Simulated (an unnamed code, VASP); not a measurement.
# GeF2 in two plane-wave programs, part 2 of 2

One calculation is typed for both programs; each brings its own data sets. How far apart do they land? The cell is taken from a series of runs on this material, whose earlier steps may have relaxed, scaled, displaced or heated it; both programs get it as it stands.

VASP 6.6.1 and the unnamed code.

So far: Starting point; VASP: zone-centre phonons, PBE.

## (3) the unnamed code: zone-centre phonons, PBE

Level of this step: the unnamed code beside VASP: Kohn-Sham DFT, plane waves, PBE (unnamed code).

The unnamed code runs on its PAW soft_1 files.

The same cell, functional and mesh now go to the unnamed code, which takes its cutoff from its data sets.

The input, input.yaml:

```yaml
crystal:
  lattice:
    - [3.7728403663, 0.0, 0.0]
    - [-1.8864201831, 3.2673756016, 0.0]
    - [0.0, 0.0, 27.6]
  atoms:
    - { symbol: Ge, position: [0.0, 0.0, 0.3623188406] }
    - { symbol: F, position: [0.3333333333, 0.6666666667, 0.3932886331] }
    - { symbol: F, position: [0.6666666667, 0.3333333333, 0.3313490481] }
  periodic: [true, true, false]
kpoints:
  mp_grid: { grid: [9, 9, 1] }
hamiltonian:
  xc: pbe
  pseudopotentials: { kind: paw, paw: { folder: soft_1 } }
scf:
  occupations: { method: fixed }
output:
  eigenvalues: true
phonons:
  method: dfpt
```

Launch:

```sh
dft run input.yaml --threads 4 --pin off --max-ram 16384MiB --backend cpu --events-out ev --progress --plain --runs-dir out
```

Numbers of over 12 decimals in the logs are rounded to 6 here.

Log:

```text
Warning: crystal.symmetry: narrowed to the stabiliser of the run's FFT grids — unitary ops 12 → 6. A phonons.method: dfpt run fills in the rows of the dynamical matrix that it does not solve by its symmetry operations, which is exact only for operations that map its FFT grids onto themselves: filled in by any other, the frequencies could depend on the order in which like atoms are typed, or, by more than the grids' own error, on where the crystal sits among the grids' points. Excluded: 6 operations. The run can therefore solve more perturbations, solve them on more k-points, or both, and cost more. [rest of the remark cut]
Engine: dft, aarch64-unknown-linux-gnu
Pseudopotentials: kind: paw
Pseudopotential: Ge, paw, valence charge 14, recommended cutoff 420 eV (normal), soft_1/Ge.paw
Pseudopotential: F, paw, valence charge 7, recommended cutoff 420 eV (normal), soft_1/F.paw
Functional definition: PBE
  parameter kappa = 0.804
  parameter beta = 0.066725
  exchange = pbe_x(kappa = kappa, mu = beta*pi^2/3)
  correlation = pbe_c(beta = beta)
Crystal: 3 atoms, lattice volume = 340.233 Å³
Basis set: ecut = 420 eV, 6681 PW (Γ), exchange–correlation on 54×54×384 points (8 copies of the dense FFT grid, shifted against one another)
Bands: 18, of which v1, the nominal top of the filled ones, is band 14 counted from 1 (13 counted from 0)
Symmetry: 12 space group operations
k-points: 25 of 81 (irreducible under 2 space group operations, time reversal used)
Non-local potential: Ge, projectors of the file, l = 0: 2, l = 1: 2, l = 2: 3, l = 3: 1
Non-local potential: F, projectors of the file, l = 0: 2, l = 1: 2, l = 2: 1
PAW form: soft (Blöchl's): semilocal exchange-correlation on the pseudo side does not see the compensation charge
PAW one-centre angular grid: Ge, 590 points (default); XC on 64 Gauss nodes
PAW one-centre angular grid: F, 110 points (default); XC on 64 Gauss nodes
Initial density: superposition of atomic densities (neutral atoms: chi_scale 0, normalization atom)
Initial wavefunctions: pseudopotential atomic-orbital guess
Functional: x = pbe(κ = 0.804, μ = 0.219515), c = pbe(β = 0.066725)
SCF iter   1: F=—  HF=-5913.643595 eV  |F-HF|=—  |Δ(HF+E_count)|=         —  Δρ=4.33e-2  dr2=6.62e0  ethr=3.10e-3  ⟨swp⟩=5.1  Hψ=1941  notcnv=0  defer=47
preconditioner: auto → none  [insulator: Δε(μ)=4.168 eV  Ē_g=19.829 eV  n_scr=14 (ndim 8)  ℏωp=10.7 eV  f_vac=0.821  ε∞_Penn≈1.3]
SCF iter   2: F=—  HF=-5912.341264 eV  |F-HF|=—  |Δ(HF+E_count)|=    1.30e0  Δρ=3.95e-2  dr2=2.80e0  ethr=3.10e-3  ⟨swp⟩=4.0  Hψ=1221  notcnv=0  defer=48
SCF iter   3: F=—  HF=-5911.671785 eV  |F-HF|=—  |Δ(HF+E_count)|=   6.69e-1  Δρ=5.72e-3  dr2=1.30e-1  ethr=3.10e-3  ⟨swp⟩=2.6  Hψ=977  notcnv=0  defer=40
SCF iter   4: F=—  HF=-5911.651739 eV  |F-HF|=—  |Δ(HF+E_count)|=   2.00e-2  Δρ=4.11e-3  dr2=5.03e-2  ethr=4.65e-4  ⟨swp⟩=4.2  Hψ=1134  notcnv=0  defer=49
SCF iter   5: F=—  HF=-5911.639293 eV  |F-HF|=—  |Δ(HF+E_count)|=   1.24e-2  Δρ=1.17e-3  dr2=3.72e-3  ethr=1.80e-4  ⟨swp⟩=2.7  Hψ=666  notcnv=0  defer=48
SCF iter   6: F=—  HF=-5911.638431 eV  |F-HF|=—  |Δ(HF+E_count)|=   8.62e-4  Δρ=2.81e-4  dr2=2.64e-4  ethr=1.33e-5  ⟨swp⟩=3.0  Hψ=786  notcnv=0  defer=49
SCF iter   7: F=—  HF=-5911.638372 eV  |F-HF|=—  |Δ(HF+E_count)|=   5.85e-5  Δρ=6.63e-5  dr2=1.55e-5  ethr=9.43e-7  ⟨swp⟩=2.6  Hψ=726  notcnv=0  defer=48
SCF iter   8: F=—  HF=-5911.638368 eV  |F-HF|=—  |Δ(HF+E_count)|=   3.84e-6  Δρ=1.20e-5  dr2=3.84e-7  ethr=5.54e-8  ⟨swp⟩=2.2  Hψ=668  notcnv=0  defer=45
SCF iter   9: F=—  HF=-5911.638422 eV  |F-HF|=—  |Δ(HF+E_count)|=   5.38e-5  Δρ=2.80e-6  dr2=1.68e-8  ethr=1.37e-9  ⟨swp⟩=2.5  Hψ=810  notcnv=0  defer=43
SCF iter  10: F=—  HF=-5911.638422 eV  |F-HF|=—  |Δ(HF+E_count)|=   3.59e-9  Δρ=2.40e-7  dr2=1.97e-10  ethr=6.01e-11  ⟨swp⟩=2.2  Hψ=810  notcnv=0  defer=43
SCF iter  11: F=-5911.638422 eV  HF=-5911.638422 eV  |F-HF|=4.27e-11  |Δ(HF+E_count)|=   1.78e-9  Δρ=3.35e-8  dr2=1.26e-12  ethr=1.00e-12  ⟨swp⟩=14.4  Hψ=3470  notcnv=0
SCF 1 converged in 11 iterations: F = -5911.638422 eV  dr2 = 1.26e-12
  greatest PAW one-centre occupation: 0.999 electrons in one spin orbital (limit 2), on the Ge atom at site 0 (counted from 0), in its partial waves of l = 2
DFPT response loops at Γ: preconditioner auto → none (the input reference at scf.mixing.eps_inf says where Resta's filter doesn't serve); β = 0.50; Broyden in place of MSR1
SCF converged after 11 iterations
Free energy (F): -5911.638422 eV
Harris-Foulkes:  -5911.638422 eV  (|F-HF|=4.27e-11)
Internal energy: -5911.638422 eV  (E = F + TS)
E sigma→0 (E₀):  -5911.638422 eV
Fermi energy:    -6.908480 eV
--- Per-component energies (eV) ---
  E_band       = -558.225562
  E_kinetic    = 481.022306
  E_local      = -38109.758260  (includes V_loc(G=0)·N_el)
  E_nonlocal   = 382.606684
  E_hartree    = 18682.367623
  E_xc         = -224.991056
  E_vxc        = -260.889924  (∫ρ·V_xc dr)
  E_paw        = -2411.065946  (= ΣΔE_a)
  E_vpaw       = -415.942966  (= ΣTr[D̂ρ^β])
  E_aug_tail   = 0.001389  (compensation charges beyond the density's cutoff)
  E_ewald      = 15288.178838
  E_smearing   = -0.000000  (= −TS)
  E_closure    = -0.000000  (closes the sum)
  Σ components = -5911.638422   (vs F -5911.638422, Δ=0.00e0)
--- Band table (eV; the first three rows and the last of 25) ---
  k-point 0: bands = [... 10 lower, -9.7372, -9.7372, -9.1536, -8.7541, -4.0192, -0.6786, -0.6786, -0.4064]
  k-point 1: bands = [... 10 lower, -9.5931, -9.5774, -9.0626, -8.5128, -3.8823, -1.0501 (-1.0501°), -0.5690, -0.1212]
  k-point 2: bands = [... 10 lower, -9.4746, -9.4215, -8.9563, -7.9730, -3.5428, -1.5037, -0.2943, 0.3979]
  k-point 24: bands = [... 10 lower, -9.6409, -9.1286, -8.9293, -7.2299, -2.8155, -1.6708, -0.1713, 1.6266]
  ° read free of the cell's end (the report's vacuum.weakly_bound_levels)
--- Phonons (Γ-DFPT): 6 representative perturbations + reference, on 25 of 81 k-points (Σ response iterations 27) ---
  ASR residual: 4.372e-5 → 0.000e0 eV/Å²; symmetrization residual: 6.290e-6 eV/Å²
  The last average, over the group as it would stand without the narrowing to the FFT grids, took up to 1.947e-6 eV/Å² of the zone centre's force constants
  ASR residual per site (eV/Å²): 4.37e-5 3.01e-5 2.96e-5
  Γ frequencies (cm⁻¹): -199.03 -199.03 0.00 0.00 0.00 212.61 212.61 229.75 242.50
  non-analytic LO–TO correction: not included (Born effective charges unavailable; polar crystals: no LO–TO splitting at Γ)
```

Wall time 31 s (4 threads of Arm Neoverse V1, shared host); peak memory 1 GiB.

## (4) Side by side

Known differences besides the potentials themselves: fixed occupations in the unnamed code, narrow Gaussian smearing in VASP; the unnamed code cuts the interaction across the vacuum, VASP repeats the sheet with a dipole correction (LDIPOL); the cutoff is 420 eV in the unnamed code and 600 eV in VASP. Total energies have different zeros and are not compared.

Both answers:

```csv
quantity,unnamed code,VASP,difference
frequency 3 of the sorted lists (cm⁻¹),0.0,-126.7,+126.7
```

That frequency is where the two lists differ most. Here are all the zone-centre modes by rising frequency (cm⁻¹; imaginary ones negative). Three are rigid translations and should lie at zero:

| program | modes |
| --- | --- |
| unnamed code | -199.0, -199.0, 0.0, 0.0, 0.0, 212.6, 212.6, 229.8, 242.5 |
| VASP | -193.3, -193.3, -126.7, 0.9, 0.9, 216.0, 216.0, 230.4, 318.3 |

Not compared: the zone-centre modes one by one (VASP has an acoustic mode far from zero). Where the cell holds vacuum, a pressure given here is an average over it and none of the material.

## (5) Results

* difference in frequency 3 of the sorted lists (zone-centre phonons, PBE): 127 cm⁻¹

In words: The difference in frequency 3 of the sorted lists is 127 cm⁻¹ (zone-centre phonons, PBE). What causes the difference of the zone-centre phonons, PBE pair stays open here. Such differences can come from data sets, numerical settings and the points named under the comparisons, not from the functional's error against experiment.

## Going back: the dipole correction in a response run

The run discussed here is from an earlier part, so its input isn't shown above.

The input of VASP's phonon run of GeF2 at PBE combines linear response (IBRION = 8) with the dipole correction (LDIPOL). VASP doesn't warn of that, but in this version the combination can spoil the modes that move atoms along the normal. The modes show it: a free slab can be moved in any direction at no cost, so three of them must be zero, yet only two lie within 10 cm⁻¹ of zero.

The rerun leaves the dipole correction out. Changes to INCAR:

```diff
-LDIPOL = .TRUE.
-IDIPOL = 3
-DIPOL = 0.5 0.5 0.362
-LVHAR = .TRUE.
```

The runs of the test:

| run | LDIPOL |
| --- | --- |
| first run | on |
| rerun | off |
| finite displacements | on |

The modes in cm⁻¹, with imaginary ones negative and each column sorted, so that a row need not be the same vibration throughout:

| no. | first run | rerun | finite displacements | unnamed code, unchanged |
| --- | --- | --- | --- | --- |
| 1 | -193.3 | -193.3 | -193.6 | -199.0 |
| 2 | -193.3 | -193.3 | -193.6 | -199.0 |
| 3 | -126.7 | -0.6 | -0.2 | 0.0 |
| 4 | 0.9 | 0.9 | 0.3 | 0.0 |
| 5 | 0.9 | 0.9 | 0.3 | 0.0 |
| 6 | 216.0 | 216.0 | 216.1 | 212.6 |
| 7 | 216.0 | 216.0 | 216.1 | 212.6 |
| 8 | 230.4 | 229.7 | 229.4 | 229.8 |
| 9 | 318.3 | 237.9 | 242.4 | 242.5 |

Finite displacements (IBRION = 6) are an independent check, and do work with the dipole correction. Row by row, the rerun and that check differ by at most 4.5 cm⁻¹. The first run was on 2 MPI ranks of Intel Xeon Platinum 8259CL at 2.50GHz (Skylake/Cascade Lake), shared host. The new runs used another build of VASP 6.6.1, on 8 MPI ranks of AMD EPYC (Zen 3) in a virtual machine, shared host.

Row by row, the first run and the rerun differ most at no. 3 (-126.7 against -0.6 cm⁻¹) and no. 9 (318.3 against 237.9 cm⁻¹). Row by row, the rerun and the unnamed code differ most at no. 1 (-193.3 against -199.0 cm⁻¹) and no. 2 (-193.3 against -199.0 cm⁻¹). The new values replace the first ones. The other numbers above are still those of the first settings.

[Lines on the potential files, build, host, timing and source positions are cut from VASP's logs without a mark.]

[Logs are printed without paths, hosts, clocks, repeated set-up lines and the standing remarks that a program may print on its own settings, such as how far it seeks lower states.]

[Hosts, paths, dates, database ids (printed as entryN), source tags and the programs' standing remarks are cut or masked in the printed files.]

[VASP runs that did not converge can be left out without a line of their own.]
